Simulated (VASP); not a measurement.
Wanted: the native input for a VASP 6.6.1 run.

```yaml
Task: single point
Functional: LDA
Potentials_or_basis: VASP PAW LDA potentials, release 64 (Mg_sv, O)
Cutoff: 600 eV
k_mesh: 9 × 9 × 8
Occupations: gaussian, width 0.05 eV
Spin: no spin polarisation
Dipole_correction: no
Further_INCAR_settings: ALGO = Normal; EDIFF = 1e-06; NBANDS = 15
```

The structure of MgO lies in POSCAR:

```
MgO
1.0
    2.8498802763      0.0000000000      0.0000000000
   -1.4249401382      2.4680687170      0.0000000000
    0.0000000000      0.0000000000      2.7600704000
Mg O
1 1
Direct
    0.0000000000      0.0000000000      0.0000000000
    0.3333333333      0.6666666667      0.5000000000
```

This cell differs from its parent crystal: strain -0.030 along x and y, +0.030 along z.

These files were run (other wordings do the same):

INCAR

```
SYSTEM = MgO
PREC     = Accurate       ! precision mode
ENCUT    = 600            ! plane-wave cutoff, eV
EDIFF    = 1E-6           ! SCF threshold, eV
ISMEAR   = 0              ! smearing method
SIGMA    = 0.05           ! smearing width, eV
LREAL    = .FALSE.        ! projectors in reciprocal space
LASPH    = .TRUE.         ! aspherical terms in the spheres
NELM     = 120            ! most SCF steps
ALGO     = Normal         ! electronic algorithm
ISIF     = 2              ! what is computed and relaxed
LWAVE    = .FALSE.        ! write WAVECAR
LCHARG   = .FALSE.        ! write CHGCAR
GGA      = CA             ! functional
NBANDS   = 15             ! bands
GGA_COMPAT= .FALSE.
```

KPOINTS

```
Automatic mesh
0
G
  9 9 8
  0 0 0
```

Potentials or basis: VASP PAW LDA potentials, release 64 (Mg_sv, O).

The run is started by

```sh
$ cat potpaw_LDA.64/Mg_sv/POTCAR potpaw_LDA.64/O/POTCAR > POTCAR
$ mpirun -np 1 vasp_std > vasp.out
```

It gave:

The pressure is -6.3 GPa and the band gap on the k mesh is 2.86 eV, indirect (least direct gap 3.27 eV).

Caveat: the cell differs from its parent crystal (strain -0.030 along x and y, +0.030 along z); the cutoff is under 1.25 times the usual one of these potentials, so pressure, stress and relaxed cells hold a basis-set (Pulay) error.

Wall time 25 s on 1 thread of AMD EPYC 7R43 64-Core Processor (Zen 3) (shared host), peak memory 0.1 GiB.

Refining the calculation:

A setting needs another look in the VASP run above. ENCUT = 600 eV leaves little margin over the default cutoff (ENMAX) of the Mg_sv potential. An incomplete basis shows most in the stress, where it acts as a false pressure (Pulay stress), and so also in a relaxed cell. The usual choice for stresses is about 1.3 times the largest ENMAX.

The run was repeated with this line in the INCAR, all else as before:

```
ENCUT = 650
```

|  | first run | second run |
| --- | --- | --- |
| pressure (GPa) | -6.29 | -6.62 |
| gap on the k mesh (eV) | 2.86 | 2.86 |

With the change the pressure falls by 0.33 GPa. As far as this setting goes, the second run's values are the better ones. The other settings and the input cell are as before, and weren't tested.

Both runs used VASP 6.6.1, the later one in a build with local bug fixes that don't change this comparison. The second took 9 s on one core of an Intel Xeon Platinum 8259CL, on a shared host.
